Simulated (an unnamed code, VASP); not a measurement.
**ZnW (W-Zn-Zn-W stack, (100) layers): VASP beside the unnamed code**

Aim: how closely do two programs agree when they are given the same cell, functional and k mesh? Of the first pair: The structure shown is the start of the unnamed-code relaxation below; VASP solves that cell, so the two are compared at the walk's first step.

Program: the unnamed code. Level of theory: plane waves, with VASP 6.6.1 beside it; PBE. Results are calculated unless marked as measured.

**1. Starting point**

The cell holds 4 atoms: 2 W and 2 Zn. Its edges and angles: a = 2.776 Å, b = 2.776 Å, c = 35.577 Å, α = 90.0°, β = 90.0°, γ = 90.0°. It derives from ZnW. Vacuum lies along c. The height across the vacuum is the one that the program set for its solve, not the one typed.

**2. The unnamed code: relaxation, PBE**

The unnamed code runs on its PAW soft_1 files.

The two programs are compared at the cell with which this relaxation starts, whose forces are those of its first step.

The input, input.yaml:

```yaml
crystal:
  lattice:
    - [2.77596, 0.0, 0.0]
    - [0.0, 2.77596, 0.0]
    - [0.0, 0.0, 16.8887]
  atoms:
    - { symbol: W, position: [0.0, 0.0, 0.32566162] }
    - { symbol: Zn, position: [0.5, 0.5, 0.44188721] }
    - { symbol: Zn, position: [0.0, 0.0, 0.55811279] }
    - { symbol: W, position: [0.5, 0.5, 0.67433838] }
  periodic: [true, true, false]
kpoints:
  mp_grid: { grid: [10, 10, 1] }
hamiltonian:
  xc: pbe
  pseudopotentials: { kind: paw, paw: { folder: soft_1 } }
scf:
  occupations: { method: gaussian, width: 0.1 }
output:
  forces: true
  stress: true
  eigenvalues: true
relax:
  adjacent_minimum: "off"
  f_tol: 0.005
  max_steps: 80
  cell: { stress_2d_tol: 0.02 }
```

On the command line:

```
> dft run input.yaml --threads 4 --pin off --max-ram 12288MiB --backend cpu --events-out ev --progress --plain --runs-dir out
```

Numbers of over 12 decimals in the logs are rounded to 6 here.

The log of the run:

```text
Warning: crystal.periodic: the lattice vector that does not repeat stood 0.000° off the slab's normal, 16.889 Å along it as the deck builds it. The run solves the slab on a vector along the normal, 35.577 Å long, with every atom where it was (on the deck's vector they left 11.00 Å outside them, and the widest stretch free of ions among them is 1.96 Å). A fractional position that the run reports is one of the run's ce [...]
crystal.periodic: the lattice vector that does not repeat stood 0.000° off the slab's normal, 16.889 Å along it as the deck builds it. The run solves the slab on a vector along the normal, 35.577 Å long, with every atom where it was (on the deck's vector they left 11.00 Å outside them, and the widest stretch free of ions among them is 1.96 Å). A fractional position that the run reports is one of the run's cell, which [...]
Engine: dft, aarch64-unknown-linux-gnu
Pseudopotentials: kind: paw
Pseudopotential: W, paw, valence charge 14, recommended cutoff 420 eV (normal), soft_1/W.paw
Pseudopotential: Zn, paw, valence charge 12, recommended cutoff 420 eV (normal), soft_1/Zn.paw
Functional definition: PBE
  parameter kappa = 0.804
  parameter beta = 0.066725
  exchange = pbe_x(kappa = kappa, mu = beta*pi^2/3)
  correlation = pbe_c(beta = beta)
Crystal: 4 atoms, lattice volume = 274.158 Å³
Basis set: ecut = 420 eV, 5475 PW (Γ), exchange–correlation on 40×40×480 points (8 copies of the dense FFT grid, shifted against one another)
Bands: 32, of which v1, the nominal top of the filled ones, is band 26 counted from 1 (25 counted from 0)
Symmetry: 16 space group operations
Space group: P4/nmm (ITA 129), of the structure as read, at distance tolerance 6.5e-5 Å
k-points: 21 of 100
Non-local potential: W, projectors of the file, l = 0: 3, l = 1: 2, l = 2: 2, l = 3: 1
Non-local potential: Zn, projectors of the file, l = 0: 2, l = 1: 2, l = 2: 3, l = 3: 1
PAW form: soft (Blöchl's): semilocal exchange-correlation on the pseudo side does not see the compensation charge
PAW one-centre angular grid: W, 590 points (default); XC on 64 Gauss nodes
PAW one-centre angular grid: Zn, 590 points (default); XC on 64 Gauss nodes
Initial density: superposition of atomic densities (neutral atoms: chi_scale 0, normalization atom)
Initial wavefunctions: pseudopotential atomic-orbital guess
Functional: x = pbe(κ = 0.804, μ = 0.219515), c = pbe(β = 0.066725)
SCF iter   1: F=—  HF=-27406.944498 eV  |F-HF|=—  |Δ(HF+E_count)|=         —  Δρ=3.68e-2  dr2=6.80e0  ethr=3.10e-3  ⟨swp⟩=17.1  Hψ=5719  notcnv=0
preconditioner: auto → LDOS  [metal: Δε(μ)=0.002 eV  Ē_g=6.061 eV  σ=0.100 eV  W_gap=0.01  n_scr=22 (ndim 8)  ℏωp=13.5 eV  f_vac=0.704  D(μ)=4.56/eV (n_scr^D=18)  β→1.0]
SCF iter   2: F=—  HF=-27406.434678 eV  |F-HF|=—  |Δ(HF+E_count)|=   5.10e-1  Δρ=4.01e-2  dr2=2.91e0  ethr=3.10e-3  ⟨swp⟩=4.6  Hψ=2090  notcnv=0  defer=23
[...]
Crystal: 4 atoms, lattice volume = 241.883 Å³
iter 1 solved again at ethr=9.23e-7 eV; its pass at ethr=3.10e-3 eV (dr2=4.80e-4 eV) is discarded
SCF iter   1: F=—  HF=-27406.095574 eV  |F-HF|=—  |Δ(HF+E_count)|=         —  Δρ=2.21e-4  dr2=5.01e-4  ethr=9.23e-7  ⟨swp⟩=5.0  Hψ=5299  notcnv=0
preconditioner: auto → LDOS  [metal: Δε(μ)=0.033 eV  Ē_g=7.769 eV  σ=0.100 eV  W_gap=0.18  n_scr=22 (ndim 8)  ℏωp=14.3 eV  f_vac=0.696  D(μ)=2.47/eV (n_scr^D=14)  β→1.0]
SCF iter   2: F=—  HF=-27406.095507 eV  |F-HF|=—  |Δ(HF+E_count)|=   6.74e-5  Δρ=9.49e-5  dr2=6.46e-5  ethr=9.23e-7  ⟨swp⟩=2.3  Hψ=887  notcnv=0
SCF iter   3: F=—  HF=-27406.095444 eV  |F-HF|=—  |Δ(HF+E_count)|=   6.24e-5  Δρ=2.19e-5  dr2=3.58e-6  ethr=1.24e-7  ⟨swp⟩=3.1  Hψ=1050  notcnv=0
SCF iter   4: F=-27406.095446 eV  HF=-27406.095446 eV  |F-HF|=6.05e-8  |Δ(HF+E_count)|=   1.83e-6  Δρ=7.67e-6  dr2=2.02e-7  ethr=4.03e-10  ⟨swp⟩=11.4  Hψ=5574  notcnv=0
SCF 5 converged in 4 iterations: F = -27406.095446 eV  dr2 = 2.02e-7
relax step   5: F+E_penalty+E_count = -27406.09544593 eV  Δ(F+E_penalty+E_count) = -3.724e-4 eV  max|allowed force component| = 1.108e-2 eV/Å  Δτ_max = 0.0034 Å  P = -0.033 N/m  Ω = 241.883 Å³  energy of the carried Pulay correction = +5.080e-3 eV  fix = [c, alpha, beta]  reactions: c +0.000 N/m  (4 SCF iters, dr2 threshold 2.09e-7 eV, accepted)
[...]
relax step   6: F+E_penalty+E_count = -27406.09546981 eV  Δ(F+E_penalty+E_count) = -2.388e-5 eV  max|allowed force component| = 1.546e-3 eV/Å  Δτ_max = 0.0017 Å  P = +0.006 N/m  Ω = 241.851 Å³  energy of the carried Pulay correction = +5.086e-3 eV  fix = [c, alpha, beta]  reactions: c +0.000 N/m  (5 SCF iters, dr2 threshold 7.67e-9 eV, accepted)
[...]
relax step   7: F+E_penalty+E_count = -27406.09073854 eV  Δ(F+E_penalty+E_count) = +4.731e-3 eV  max|allowed force component| = 1.649e-3 eV/Å  Δτ_max = 0.0000 Å  P = -0.017 N/m  Ω = 241.851 Å³  fix = [c, alpha, beta]  reactions: c +0.000 N/m  stress off target by 1.66e-2 N/m on what of the cell is left free  SCF on the basis re-selected at this cell (its energy is not comparable with the rows above)  (9 SCF iters)
basis re-selected at this cell: Δ(F+E_penalty+E_count) = +4.731e-3 eV, ΔP = -0.022 N/m vs the last step (what re-selecting the basis moved, of the pressure what is left beyond the Pulay correction that the steps carried, after the strain that the cell walked since its last selection, with what the two solves' SCF thresholds leave and, on support functions, any second-order correction that the steps lacked; it is no measure of the basis error at this ecutwfc). The dense FFT grid was sized anew with the basis: this SCF ran on 18×18×240 points, the steps before it on 20×20×240, so part of this shift can come from that change (see relax.cell in the input reference). [rest of the remark cut]
SCF converged after 9 iterations
Free energy (F): -27406.090739 eV
Harris-Foulkes:  -27406.090739 eV  (|F-HF|=1.09e-10)
Internal energy: -27406.078410 eV  (E = F + TS)
E sigma→0 (E₀):  -27406.084574 eV
Entropy (-TS):   -0.012328 eV (-3.082 meV/atom)
Fermi energy:    -5.393717 eV
--- Per-component energies (eV) ---
  E_band       = -1238.014115
  E_kinetic    = 1138.222553
  E_local      = -222323.961406  (includes V_loc(G=0)·N_el)
  E_nonlocal   = 1583.545385
  E_hartree    = 110042.342121
  E_xc         = -690.399714
  E_vxc        = -562.324655  (∫ρ·V_xc dr)
  E_paw        = -20946.944024  (= ΣΔE_a)
  E_vpaw       = -1158.180188  (= ΣTr[D̂ρ^β])
  E_aug_tail   = -0.000149  (compensation charges beyond the density's cutoff)
  E_ewald      = 103791.116823
  E_smearing   = -0.012328  (= −TS)
  E_closure    = 0.000000  (closes the sum)
  Σ components = -27406.090739   (vs F -27406.090739, Δ=0.00e0)
--- Forces (eV/Å), atoms counted from 1 ---
  atom   1  W      0.00000000     0.00000000    -0.00164947
  atom   2  Zn     0.00000000     0.00000000     0.00032565
  atom   3  Zn     0.00000000     0.00000000    -0.00032565
  atom   4  W      0.00000000     0.00000000     0.00164947
  max |Σ_I F_I| component: 4.04e-28 eV/Å
--- 2D stress c σ (N/m, compression-positive) ---
       -0.016596       0.000000       0.000000
        0.000000      -0.016596       0.000000
        0.000000       0.000000       0.000000
  P = ½ c Tr σ = -0.0166 N/m
--- Band table (eV; the first three rows and the last of 21) ---
  k-point 0: bands = [... 22 lower, -9.2198, -9.2183, -7.3443, -6.1511, -5.6650, -2.6727, -2.6727, -2.6408, ... 2 higher]
  k-point 1: bands = [... 22 lower, -8.9175, -8.8583, -7.1419, -6.1949, -5.9328, -3.1043, -2.6386, -2.6035, ... 2 higher]
  k-point 2: bands = [... 22 lower, -8.0828, -7.6505, -6.8161, -6.4698, -6.3339, -3.5704, -2.4238, -2.4056, ... 2 higher]
  k-point 20: bands = [... 22 lower, -7.2622, -7.2622, -4.1349, -4.1349, -3.5425, -3.5425, -1.4428, -1.4428, ... 2 higher]
--- Relaxed structure (6 steps of the walk, 6 accepted, 1 SCFs on fresh bases) ---
  F+E_penalty+E_count = -27406.09073854 eV   max|allowed force component| = 1.649e-3 eV/Å   (the final SCF, on the basis selected at the relaxed cell)
  cell:  # Å, volume = 241.8509 Å³
    - [2.607275, 0, 0.0]
    - [0, 2.607275, 0.0]
    - [0.0, 0.0, 35.577394393224]
  atoms:
    - { symbol: W, position: [0, 0, 0.148459] }
    - { symbol: Zn, position: [0.5, 0.5, 0.207382] }
    - { symbol: Zn, position: [0, 0, 0.267321] }
    - { symbol: W, position: [0.5, 0.5, 0.326244] }
```

Elapsed: 32 s, on 4 threads of Arm Neoverse V1, shared host; peak memory 0.68 GiB.

**3. VASP: single point, PBE, start cell, pair 1**

The same cell, functional, mesh and smearing now go to VASP, with its own data sets.

Lines of VASP's logs that name or quote its potential files are left out.

The input, INCAR:

```
SYSTEM = ZnW
PREC = Accurate
ENCUT = 520
EDIFF = 1E-06
NELM = 120
ISMEAR = 0
SIGMA = 0.1
LREAL = .FALSE.
ALGO = Normal
GGA = PE
NBANDS = 24
LASPH = .TRUE.
LORBIT = 11
LWAVE = .FALSE.
LCHARG = .FALSE.
ISIF = 2
LDIPOL = .TRUE.
IDIPOL = 3
DIPOL = 0.5 0.5 0.237
LVHAR = .TRUE.
GGA_COMPAT = .FALSE.
NELMDL = -8
KPAR = 2
```

The input, POSCAR:

```
ZnW
1.0
    2.7759600000      0.0000000000      0.0000000000
    0.0000000000      2.7759600000      0.0000000000
    0.0000000000      0.0000000000     35.5773940000
W Zn
2 2
Direct
    0.0000000000      0.0000000000      0.1545925764
    0.5000000000      0.5000000000      0.3201105455
    0.5000000000      0.5000000000      0.2097652515
    0.0000000000      0.0000000000      0.2649378704
```

The input, KPOINTS:

```
Automatic mesh
0
Gamma
10 10 1
0 0 0
```

PAW data sets: W and Zn (PBE family, release 64).

On the command line:

```
> mpirun -np 2 vasp_std
```

The log of the run:

```text
[banner, memory and clock lines left out]
running    2 mpi-ranks, on    1 nodes
 distrk:  each k-point on    1 cores,    2 groups
 distr:  one band on    1 cores,    1 groups

 POSCAR found type information on POSCAR W Zn
 POSCAR found :  2 types and       4 ions
 LDA part: xc-table for (Slater+PW92), standard interpolation
 POSCAR, INCAR and KPOINTS ok, starting setup
 FFT: planning ... GRIDC
 FFT: planning ... GRID_SOFT
 FFT: planning ... GRID
 WAVECAR not read
 entering main loop
       N       E                     dE             d eps       ncg     rms          rms(c)
DAV:   1     0.187681448841E+03    0.18768E+03   -0.14697E+04  1056   0.125E+03
DAV:   2    -0.724168402944E+01   -0.19492E+03   -0.18832E+03  1296   0.279E+02
DAV:   3    -0.249867456242E+02   -0.17745E+02   -0.17226E+02  1312   0.900E+01
DAV:   4    -0.254821030517E+02   -0.49536E+00   -0.48755E+00  1368   0.138E+01
DAV:   5    -0.254936631063E+02   -0.11560E-01   -0.11545E-01  1296   0.174E+00
DAV:   6    -0.254942001817E+02   -0.53708E-03   -0.53701E-03  1448   0.305E-01
DAV:   7    -0.254942109887E+02   -0.10807E-04   -0.10807E-04  1360   0.382E-02
DAV:   8    -0.254942115498E+02   -0.56101E-06   -0.56100E-06  1072   0.669E-03    0.190E+01
DAV:   9    -0.241039914451E+02    0.13902E+01   -0.30964E+00  1280   0.317E+01    0.106E+01
DAV:  10    -0.238275672835E+02    0.27642E+00   -0.21856E+00  1280   0.122E+01    0.198E+00
DAV:  11    -0.237840284313E+02    0.43539E-01   -0.38367E-01  1432   0.916E+00    0.103E+00
DAV:  12    -0.237798376806E+02    0.41908E-02   -0.32916E-02  1184   0.193E+00    0.553E-01
DAV:  13    -0.237772373764E+02    0.26003E-02   -0.91773E-03  1416   0.791E-01    0.667E-02
DAV:  14    -0.237771565032E+02    0.80873E-04   -0.10401E-03  1232   0.374E-01    0.392E-02
[...]
DAV:  18    -0.237772173227E+02   -0.50215E-04   -0.79865E-06   936   0.946E-03    0.432E-03
DAV:  19    -0.237772519266E+02   -0.34604E-04   -0.36153E-06   808   0.924E-03    0.177E-03
DAV:  20    -0.237772762401E+02   -0.24314E-04   -0.21193E-06   720   0.418E-03    0.209E-03
DAV:  21    -0.237772850429E+02   -0.88028E-05   -0.24089E-07   640   0.235E-03    0.482E-04
DAV:  22    -0.237772927219E+02   -0.76790E-05   -0.27114E-07   624   0.248E-03    0.114E-03
DAV:  23    -0.237772951427E+02   -0.24207E-05   -0.85467E-08   616   0.179E-03    0.224E-04
DAV:  24    -0.237772974114E+02   -0.22687E-05   -0.91110E-08   616   0.742E-04    0.352E-04
DAV:  25    -0.237772982721E+02   -0.86069E-06   -0.20765E-08   576   0.458E-04
   1 F= -.23777298E+02 E0= -.23770875E+02  d E =-.128461E-01
```

From OUTCAR (step 3):

```text
ion  position               nearest neighbor table
   1  0.000  0.000  0.155-   3 2.78   3 2.78   3 2.78   3 2.78
   2  0.500  0.500  0.320-   4 2.78   4 2.78   4 2.78   4 2.78
   3  0.500  0.500  0.210-   4 2.78   4 2.78   4 2.78   4 2.78   1 2.78   1 2.78   1 2.78   1 2.78

  LATTYP: Found a simple tetragonal cell.
 ALAT       =     2.7759600000
 C/A-ratio  =    12.8162487932

 Subroutine GETGRP returns: Found 16 space group operations
 (whereof  8 operations were pure point group operations)

The static configuration has the point symmetry C_4v.
 The point group associated with its full space group is D_4h.

 Found     21 irreducible k-points:

   k-points           NKPTS =     21   k-points in BZ     NKDIM =     21   number of bands    NBANDS=     24

   dimension x,y,z NGX =    24 NGY =   24 NGZ =  270
   dimension x,y,z NGXF=    48 NGYF=   48 NGZF=  540

   ENCUT  =  520.0 eV  38.22 Ry    6.18 a.u.   5.16  5.16 66.15*2*pi/ulx,y,z

   NELECT =      36.0000    total number of electrons

 k-points in reciprocal lattice and weights: Automatic mesh
   0.00000000  0.00000000  0.00000000       0.010
   0.10000000  0.00000000  0.00000000       0.040
   0.20000000  0.00000000  0.00000000       0.040
   0.30000000  0.00000000  0.00000000       0.040
   0.40000000  0.00000000  0.00000000       0.040
   0.50000000  0.00000000  0.00000000       0.020
   0.10000000  0.10000000  0.00000000       0.040
   0.20000000  0.10000000  0.00000000       0.080
   0.30000000  0.10000000  0.00000000       0.080
[...]
0.50000000  0.40000000  0.00000000       0.040
   0.50000000  0.50000000  0.00000000       0.010

 dipolmoment           0.000000      0.000000      0.000007 electrons x Angstroem

 average (electrostatic) potential at core
       1 -48.7007       2 -48.7007       3 -42.7241       4 -42.7241

 E-fermi :  -2.7647

 k-point     1 :       0.0000    0.0000    0.0000
  band No.  band energies     occupation
    ...
     14      -5.9414      2.00000
     15      -5.9396      2.00000
     16      -5.9079      2.00000
     17      -3.7458      2.00000
     18      -3.2481      2.00000
     19      -2.3184      0.00000
     20      -0.9202      0.00000
     21      -0.9202      0.00000
     22      -0.8520      0.00000
     23      -0.8520      0.00000
    ...

 k-point     2 :       0.1000    0.0000    0.0000
  band No.  band energies     occupation
    ...
     15      -5.7205      2.00000
     16      -5.6170      2.00000
     17      -3.6170      2.00000
     18      -3.3647      2.00000
     19      -2.8353      1.68221
     20      -0.9956      0.00000
     21      -0.8618      0.00000
     22      -0.8017      0.00000
     23      -0.4410      0.00000
     24       0.7265      0.00000

 k-point     3 :       0.2000    0.0000    0.0000
  band No.  band energies     occupation
    ...
     15      -5.0942      2.00000
     16      -4.7389      2.00000
     17      -3.8059      2.00000
     18      -3.7281      2.00000
     19      -3.1655      2.00000
     20      -0.9831      0.00000
     21      -0.7139      0.00000
     22      -0.6715      0.00000
     23      -0.0976      0.00000
     24      -0.0919      0.00000

  Total       -8.6331747     -8.6331747     -0.1374881      0.0000000     -0.0000000      0.0000000
  in kB      -50.4522537    -50.4522537     -0.8034799      0.0000000     -0.0000000      0.0000000
  external PRESSURE =     -33.9026624 kB  Pullay stress =       0.0000000 kB

  energy-cutoff  :      520.00
  volume of cell :      274.16
      direct lattice vectors                 reciprocal lattice vectors
     2.775960000  0.000000000  0.000000000     0.360235738  0.000000000  0.000000000
     0.000000000  2.775960000  0.000000000     0.000000000  0.360235738  0.000000000
     0.000000000  0.000000000 35.577394000     0.000000000  0.000000000  0.028107736

 POSITION                                       TOTAL-FORCE (eV/Angst)
 -----------------------------------------------------------------------------------
      0.00000      0.00000      5.50000        -0.000000     -0.000000      0.066488
      1.38798      1.38798     11.38870         0.000000      0.000000     -0.066488
      1.38798      1.38798      7.46290         0.000000      0.000000     -0.139044
      0.00000      0.00000      9.42580         0.000000      0.000000      0.139044
 -----------------------------------------------------------------------------------
    total drift:                                0.000000      0.000000     -0.000155

  FREE ENERGIE OF THE ION-ELECTRON SYSTEM (eV)
  ---------------------------------------------------
  free  energy   TOTEN  =       -23.7772982721 eV

  energy  without entropy=      -23.7644521944  energy(sigma->0) =      -23.77087523

 vacuum level on the upper side and lower side of the slab         2.493         2.493

 total charge
# of ion       s       p       d       tot
------------------------------------------
    1        0.610   0.433   3.936   4.979
    2        0.610   0.433   3.936   4.979
    3        0.584   0.524   9.726  10.833
    4        0.584   0.524   9.726  10.833
--------------------------------------------------
tot          2.387   1.913  27.324  31.625

[... 3 further parts left out ...]
```

The run ends at a pressure of -3.39 GPa, with forces up to 0.14 eV/Å.

**4. Comparison**

Known differences besides the potentials themselves: the unnamed code cuts the interaction across the vacuum, VASP repeats the sheet with a dipole correction (LDIPOL); the data sets hold 52 valence electrons in the unnamed code (on its PAW soft_1 files) and 36 in VASP; the cutoff is 420 eV in the unnamed code and 520 eV in VASP. Total energies have different zeros and are not compared.

Forces (eV/Å; atoms numbered as in POSCAR):

| atom | unnamed code x, y, z | VASP x, y, z |
| --- | --- | --- |
| W1 | 0.000, 0.000, 0.028 | 0.000, 0.000, 0.066 |
| W2 | 0.000, 0.000, -0.028 | 0.000, 0.000, -0.066 |
| Zn3 | 0.000, 0.000, -0.086 | 0.000, 0.000, -0.139 |
| Zn4 | 0.000, 0.000, 0.086 | 0.000, 0.000, 0.139 |

The forces differ by 27 meV/Å r.m.s., which is 42.6 % of the r.m.s. force of 0.063 eV/Å (both taken over all components). Where the cell holds vacuum, a pressure given here is an average over it and none of the material.

**5. The unnamed code: relaxation, PBE**

This run makes the geometry at which the two programs are then compared.

The structure compared here is the end of the unnamed-code relaxation.

This is the run of step 2 again, met here at its other cell.

(Part 1 of 2 ends here.)

[Lines on the potential files, build, host, timing and source positions are cut from VASP's logs without a mark.]

[Logs are printed without paths, hosts, clocks, repeated set-up lines and the standing remarks that a program may print on its own settings, such as how far it seeks lower states.]

[Hosts, paths, dates, database ids (printed as entryN), source tags and the programs' standing remarks are cut or masked in the printed files.]
